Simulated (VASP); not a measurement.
# Ru (P6_3/mmc) in VASP: notebook, part 3 of 3

VASP 6.6.1.

### 6 Elastic constants, LDA

This run uses another cell than the first one, of 12.42 Å³/atom.

INCAR

```
  PREC = Accurate
  ENCUT = 600
  EDIFF = 1E-8
  ISMEAR = -1
  SIGMA = 0.15
  LREAL = False
  LASPH = True
  NELM = 60
  ALGO = Normal
  ISIF = 3
  LWAVE = False
  LCHARG = True
  GGA = CA
  IBRION = 6
  NFREE = 2
  POTIM = 0.015
  NSW = 1
```

KPOINTS

```
regular mesh
0
Gamma
  18 18 10
```

POSCAR

```
Ru
1.0
    2.6267045313      0.0000000000      0.0000000000
   -1.3133522656      2.2747928523      0.0000000000
    0.0000000000      0.0000000000      4.1582702571
Ru
2
Direct
    0.3333333333      0.6666666667      0.2500000000
    0.6666666667      0.3333333333      0.7500000000
```

Potentials or basis: VASP PAW LDA potentials, release 64 (Ru_pv).

Run with:

```console
$ cat potpaw_LDA.64/Ru_pv/POTCAR > POTCAR
$ mpirun -np 1 vasp_std > vasp.out
```

OUTCAR:

```text
PREC = Accurate
   ENCUT = 600
   EDIFF = 1E-8
   ISMEAR = -1
   LREAL = False
   LASPH = True
   NELM = 60
   ISIF = 3
   GGA = CA
   IBRION = 6
   NFREE = 2
   POTIM = 0.015
   NSW = 1

 ion  position               nearest neighbor table
   1  0.333  0.667  0.250-   2 2.57   2 2.57   2 2.57   2 2.57   2 2.57   2 2.57
   2  0.667  0.333  0.750-   1 2.57   1 2.57   1 2.57   1 2.57   1 2.57   1 2.57

  LATTYP: Found a hexagonal cell.
 ALAT       =     2.6267045313
 C/A-ratio  =     1.5830749928

  Lattice vectors:

 A1 = (   2.6267045313,   0.0000000000,   0.0000000000)
 A2 = (  -1.3133522656,   2.2747928523,   0.0000000000)
 A3 = (   0.0000000000,   0.0000000000,   4.1582702571)

Analysis of symmetry for initial positions (statically):
=====================================================================
 Subroutine PRICEL returns:
 Original cell was already a primitive cell.

 Routine SETGRP: Setting up the symmetry group for a
 hexagonal supercell.

 Subroutine GETGRP returns: Found 24 space group operations
 (whereof 12 operations were pure point group operations)
 out of a pool of 24 trial point group operations.

The static configuration has the point symmetry D_3d.
 The point group associated with its full space group is D_6h.

Analysis of symmetry for dynamics (positions and initial velocities):
=====================================================================
 Subroutine PRICEL returns:
 Original cell was already a primitive cell.

 Routine SETGRP: Setting up the symmetry group for a
 hexagonal supercell.

 Subroutine GETGRP returns: Found 24 space group operations
 (whereof 12 operations were pure point group operations)
 out of a pool of 24 trial point group operations.

The dynamic configuration has the point symmetry D_3d.
 The point group associated with its full space group is D_6h.

 Subroutine INISYM returns: Found 24 space group operations
 (whereof 12 operations are pure point group operations),
 and found     1 'primitive' translations

----------------------------------------------------------------------------------------

                                     Primitive cell

  volume of cell :      24.8465

  direct lattice vectors                    reciprocal lattice vectors
     2.626704531  0.000000000  0.000000000     0.380705172  0.219800233  0.000000000
    -1.313352266  2.274792852  0.000000000     0.000000000  0.439600467  0.000000000
     0.000000000  0.000000000  4.158270257     0.000000000  0.000000000  0.240484610

  length of vectors
[... 234 lines left out ...]

  energy  without entropy=      -21.1744029434  energy(sigma->0) =      -21.22694399

[... ionic steps 4 to 14 ...]

--------------------------------------- Ionic step       15  -------------------------------------------

 number of electron      28.0000004 magnetization

------------------------ aborting loop because EDIFF is reached ----------------------------------------
[... 67 lines left out ...]
--------------------------------------- Ionic step       17  -------------------------------------------

 number of electron      28.0000005 magnetization

 Free energy of the ion-electron system (eV)
  ---------------------------------------------------
  ext. energy  EPLUGINS =         0.00000000
  ---------------------------------------------------
  free energy    TOTEN  =       -21.34664613 eV

  energy without entropy =      -21.23890322  energy(sigma->0) =      -21.29277467

 E-fermi :  14.4197     XC(G=0): -14.9310

 val. band max:       14.4191169180   @ k =  -0.1111   0.3333   0.1000
 cond. band min:      14.4271539258   @ k =   0.1111   0.0556   0.4000
 fundamental gap:      0.0080370078
 Fermi energy:        14.4197270666

 k-point     1 :       0.0000    0.0000    0.0000
  band No.  band energies     occupation
      1     -29.4405      2.00000
      2     -28.1713      2.00000
      3     -28.1713      2.00000
      4     -27.9447      2.00000
      5     -27.9447      2.00000
      6     -27.8901      2.00000
[... 481 lines left out ...]
      5     -28.2813      2.00000
      6     -28.1792      2.00000
[... 10 lines left out ...]
     17      18.6746      0.00000
     18      22.5985      0.00000

 [... further k-points ...]

------------------------ aborting loop because EDIFF is reached ----------------------------------------

  FORCE on cell =-STRESS in cart. coord.  units (eV):
  Direction    XX          YY          ZZ          XY          YZ          ZX
  --------------------------------------------------------------------------------------
  -------------------------------------------------------------------------------------
  Total        3.6078264      3.6078264      3.6423058      0.0000000      0.0000000     -0.0000000
  in kB      232.6432306    232.6432305    234.8665674      0.0000000      0.0000000     -0.0000000
  external PRESSURE =     233.3843428 kB  Pullay stress =       0.0000000 kB
[... 17 lines left out ...]
  FREE ENERGIE OF THE ION-ELECTRON SYSTEM (eV)
  ---------------------------------------------------
  free  energy   TOTEN  =       -21.3466461304 eV

  energy  without entropy=      -21.2389032183  energy(sigma->0) =      -21.29277467

 INTERNAL STRAIN TENSORS FROM STRAINED CELLS
 ============================================

 INTERNAL STRAIN TENSOR FOR ION    1 for displacements in x,y,z  (eV/Angst):
          X           Y           Z          XY          YZ          ZX
  --------------------------------------------------------------------------------
  x    -0.00000     0.00000     0.00000    -4.15102    -0.00000    -0.00000
  y    -4.15837     4.15356     0.00000    -0.00005    -0.00051    -0.00002
  z     0.00000     0.00000     0.00000     0.00000    -0.00227    -0.00000

 INTERNAL STRAIN TENSORS FROM DISPLACED ATOMS
 ============================================

 INTERNAL STRAIN TENSOR FOR ION    1 for displacements in x,y,z  (eV/Angst):
          X           Y           Z          XY          YZ          ZX
  --------------------------------------------------------------------------------
  x    -0.00000     0.00000    -0.00000    -4.15135     0.00000     0.00000
  y    -4.15135     4.15135    -0.00000     0.00000     0.00000     0.00000
  z     0.00000    -0.00000     0.00000     0.00000     0.00000    -0.00000

 INTERNAL STRAIN TENSOR FOR ION    2 for displacements in x,y,z  (eV/Angst):
          X           Y           Z          XY          YZ          ZX
  --------------------------------------------------------------------------------
  x     0.00000    -0.00000     0.00000     4.15135     0.00000     0.00000
  y     4.15135    -4.15135     0.00000    -0.00000     0.00000     0.00000
  z    -0.00000     0.00000     0.00000    -0.00000     0.00000     0.00000

 Eigenvectors and eigenvalues of the dynamical matrix
 ----------------------------------------------------

   1 f  =    9.402239 THz    59.076009 2PiTHz  313.624929 cm-1    38.884518 meV
             X         Y         Z           dx          dy          dz
     -0.000000  1.516529  1.039568     0.000000    0.000000   -0.707107
      1.313352  0.758264  3.118703     0.000000    0.000000    0.707107
[... 21 lines left out ...]
   6 f/i=    0.000000 THz     0.000000 2PiTHz    0.000002 cm-1     0.000000 meV
             X         Y         Z           dx          dy          dz
     -0.000000  1.516529  1.039568    -0.707107    0.000003    0.000000
      1.313352  0.758264  3.118703    -0.707107    0.000003    0.000000

--------------------------------------------------------------------------------------------------------

 ELASTIC MODULI CONTR FROM IONIC RELAXATION (kBar)
 Direction    XX          YY          ZZ          XY          YZ          ZX
 --------------------------------------------------------------------------------
 XX        -122.9297    122.9297     -0.0000     -0.0000      0.0000     -0.0000
 YY         122.9297   -122.9297      0.0000     -0.0000      0.0000      0.0000
 ZZ          -0.0000      0.0000     -0.0000     -0.0000      0.0000     -0.0000
 XY          -0.0000     -0.0000     -0.0000   -122.9297      0.0000      0.0000
 YZ           0.0000      0.0000      0.0000      0.0000      0.0000      0.0000
 ZX          -0.0000      0.0000     -0.0000      0.0000      0.0000     -0.0000
 --------------------------------------------------------------------------------

 TOTAL ELASTIC MODULI (kBar)
 Direction    XX          YY          ZZ          XY          YZ          ZX
 --------------------------------------------------------------------------------
 XX        7958.5403   2753.8778   2550.2788      0.0000     -0.0000     -0.0000
 YY        2753.8778   7958.5403   2550.2788      0.0000     -0.0000      0.0000
 ZZ        2550.2788   2550.2788   8917.4111      0.0000      0.0000      0.0000
 XY           0.0000      0.0000      0.0000   2602.3312      0.0000     -0.0000
 YZ           0.0000      0.0000      0.0000      0.0000   2492.1063      0.0000
 ZX           0.0000      0.0000      0.0000     -0.0000      0.0000   2492.1064
 --------------------------------------------------------------------------------
```

stdout:

```text
POSCAR found type information on POSCAR Ru
 POSCAR found :  1 types and       2 ions
 scaLAPACK will be used
 LDA part: xc-table for (Slater(with rela. corr.)+CA(PZ))
 , standard interpolation
 POSCAR, INCAR and KPOINTS ok, starting setup
[... 37 lines left out ...]
 -----------------------------------------------------------------------------
[... 73 lines left out ...]
 Finite differences progress:
 bond charge predicted
 -----------------------------------------------------------------------------
|                                                                             |
|                                                                             |
|     Your highest band is occupied at some k-points! Unless you are          |
|     performing a calculation for an insulator or semiconductor, without     |
|     unoccupied b
```

It took 73 min on 1 thread of Oxide Virtual Turin-like, shared host; peak memory 0.8 GiB.

What came out:

```yaml
Voigt_bulk_modulus: 474 GPa
Highest_phonon_frequency_at_Γ: 314 cm⁻¹
```

Phonon frequencies in cm⁻¹ (negative: imaginary):
| q point | frequencies |
| --- | --- |
| (0.000, 0.000, 0.000) | 0 0 0 221 221 314 |

Elastic tensor in Voigt notation (GPa, in the Cartesian axes of the cell as first typed):
```
819 299 278   0   0   0
299 819 278   0   0   0
278 278 915   0   0   0
  0   0   0 249   0   0
  0   0   0   0 249   0
  0   0   0   0   0 260
```

Clamped-ion elastic tensor (GPa):
```
831 286 278   0   0   0
286 831 278   0   0   0
278 278 915   0   0   0
  0   0   0 249   0   0
  0   0   0   0 249   0
  0   0   0   0   0 273
```

On the elastic constants: the cell is under a pressure of 23.3 GPa, the mean of the first three numbers on OUTCAR's first "in kB" line. That line isn't among those quoted here. VASP's IBRION = 6 tables leave the pressure out of the nine constants of the upper-left block (C11, C12, …, C33). This is a convention, and it matters only for a stressed cell: the moduli and the test of stability need the slopes of stress against strain, which include it. So 23.3 GPa was added to those nine, and the others, such as C44, are unchanged. That makes C11 819 GPa in place of 796, and the Voigt bulk modulus 474 GPa in place of 450. The table in the OUTCAR excerpt is as VASP printed it.

Caveat: the cell is under stress, which shifts elastic constants.

Checking the settings:

There is a warning in the output of one of the VASP runs behind these results (Ru, LDA, 18×18×10 mesh):

```
Your highest band is occupied at some k-points! Unless you are
performing a calculation for an insulator or semiconductor, without
unoccupied bands, you have included TOO FEW BANDS!! Please increase
the parameter NBANDS in file INCAR to ensure that the highest band
is unoccupied at all k-points. It is always recommended to include
a few unoccupied bands to accelerate the convergence of
molecular-dynamics runs (even for insulators or semiconductors),
since the presence of unoccupied bands improves wavefunction
prediction and helps to suppress 'band-crossings'.
```

With 18 bands the highest one wasn't always empty. A run without an empty band can't tell whether further states should be occupied, and if they should, its results are off.

So the calculation was run again with this line in the INCAR, all else as before:

```
NBANDS = 26
```

The warning no longer appears.

|  | first run | second run |
| --- | --- | --- |
| highest mode of the calculated cell (cm⁻¹) | 314 | 314 |

Here the values hardly move, which could only be known by checking.

Both runs used VASP 6.6.1, the later one in a build with local bug fixes. The second took 26 min on one core of an Intel Xeon 6975P-C, on a shared host.
